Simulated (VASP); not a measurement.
Here is a VASP 6.6.1 calculation.

The input POSCAR:

```
PbO
1.0
    3.9804039053      0.0000000000      0.0000000000
    0.0000000000      3.9804039053      0.0000000000
    0.0000000000      0.0000000000      5.0009130197
Pb O
2 2
Direct
    0.0000000000      0.5000000000      0.2366325589
    0.5000000000      0.0000000000      0.7633674411
    0.0000000000      0.0000000000      0.0000000000
    0.5000000000      0.5000000000      0.0000000000
```

File INCAR.step1:

```
SYSTEM = PbO
  PREC = Accurate
  ENCUT = 500
  EDIFF = 1E-8
  ISMEAR = 0
  SIGMA = 0.01
  LREAL = .FALSE.
  LASPH = .TRUE.
  NELM = 80
  ALGO = Normal
  LWAVE = .TRUE.
  LCHARG = .FALSE.
  METAGGA = R2SCAN
  LMIXTAU = .TRUE.
```

INCAR.step2

```
SYSTEM = PbO
  PREC = Accurate
  ENCUT = 500
  EDIFF = 1E-8
  ISMEAR = 0
  SIGMA = 0.01
  LREAL = .FALSE.
  LASPH = .TRUE.
  NELM = 1
  ALGO = Exact
  LWAVE = .TRUE.
  LCHARG = .FALSE.
  METAGGA = R2SCAN
  LMIXTAU = .TRUE.
  NBANDS = 52
  LOPTICS = .TRUE.
  ISTART = 1
```

File INCAR.step3:

```
SYSTEM = PbO
  PREC = Accurate
  ENCUT = 500
  EDIFF = 1E-8
  ISMEAR = 0
  SIGMA = 0.01
  LREAL = .FALSE.
  LASPH = .TRUE.
  ALGO = EVGW0
  LWAVE = .FALSE.
  LCHARG = .FALSE.
  METAGGA = R2SCAN
  LMIXTAU = .TRUE.
  NELMGW = 1
  NBANDS = 52
  ENCUTGW = 60
  NOMEGA = 48
  PRECFOCK = Fast
  ISTART = 1
  NBANDSGW = 30
```

Contents of KPOINTS:

```
regular mesh
0
G
  2 2 2
  0 0 0
```

Potentials or basis: VASP PAW PBE potentials, release 64 (Pb_d_GW, O_GW).

Command:

```console
$ cat potpaw_PBE.64/Pb_d_GW/POTCAR potpaw_PBE.64/O_GW/POTCAR > POTCAR
$ cp INCAR.step1 INCAR
$ mpirun -np 1 vasp_std > vasp.out
$ cp INCAR.step2 INCAR
$ mpirun -np 1 vasp_std > vasp.out
$ cp INCAR.step3 INCAR
$ mpirun -np 1 vasp_std > vasp.out
```

(1) Estimate the quasiparticle gap.

(2) Estimate the least direct quasiparticle gap.

(3) What does it give for the band gap on the k mesh, mean-field level?

Answers

(1) 2.39 eV.

(2) 3.29 eV.

(3) 1.52 eV, indirect (least direct gap 2.66 eV).

Caveat: the k points lie up to 0.79 Å⁻¹ apart; screening cutoff and mesh are small and nothing is extrapolated, so the quasiparticle values aren't converged; spin-orbit coupling is left out, which moves the levels of the heavy elements.

Time and hardware: the VASP run behind this (4 atoms in its input) took 2.2 min (wall time) on one MPI rank of Intel Xeon 6975P-C (Granite Rapids). The host was shared with other jobs.

Follow-up:

The output of the VASP run above holds a warning:

```
Automatic setting of frequency mesh for GW failed. Frequency mesh
properly not suitable for determining QP energies. Consider
increasing number of kpoints.
```

The frequency grid, with NOMEGA = 48 and OMEGAMAX left to VASP, is too coarse for a Kohn–Sham gap of 1.52 eV. The warning speaks of k-points, but it appears when OMEGAMAX/NOMEGA is more than about half the Kohn–Sham gap, and a denser frequency grid ends it on the same k mesh.

So the calculation was run again with these lines in the INCAR, and nothing else changed:

```
NOMEGA = 96
OMEGAMAX = 30
```

The warning no longer appears. A third run, with NOMEGA = 192, tests whether that is enough.

|  | first run | second run | third run |
| --- | --- | --- | --- |
| quasiparticle gap (eV) | 2.39 | 1.61 | 1.59 |
| least direct quasiparticle gap (eV) | 3.29 | 2.37 | 2.35 |

The coarse grid made the gap 0.78 eV wider than the second run's. Refining further moves it by only 0.02 eV, so about 1.59 eV is the value to keep from these settings. The k mesh, the bands and the response cutoff are unchanged, so this says nothing about their convergence.

All runs used VASP 6.6.1, the later ones in a build with local bug fixes that don't change this comparison. The second took 193 s on one core of an Intel Xeon 6975P-C, on a shared host.
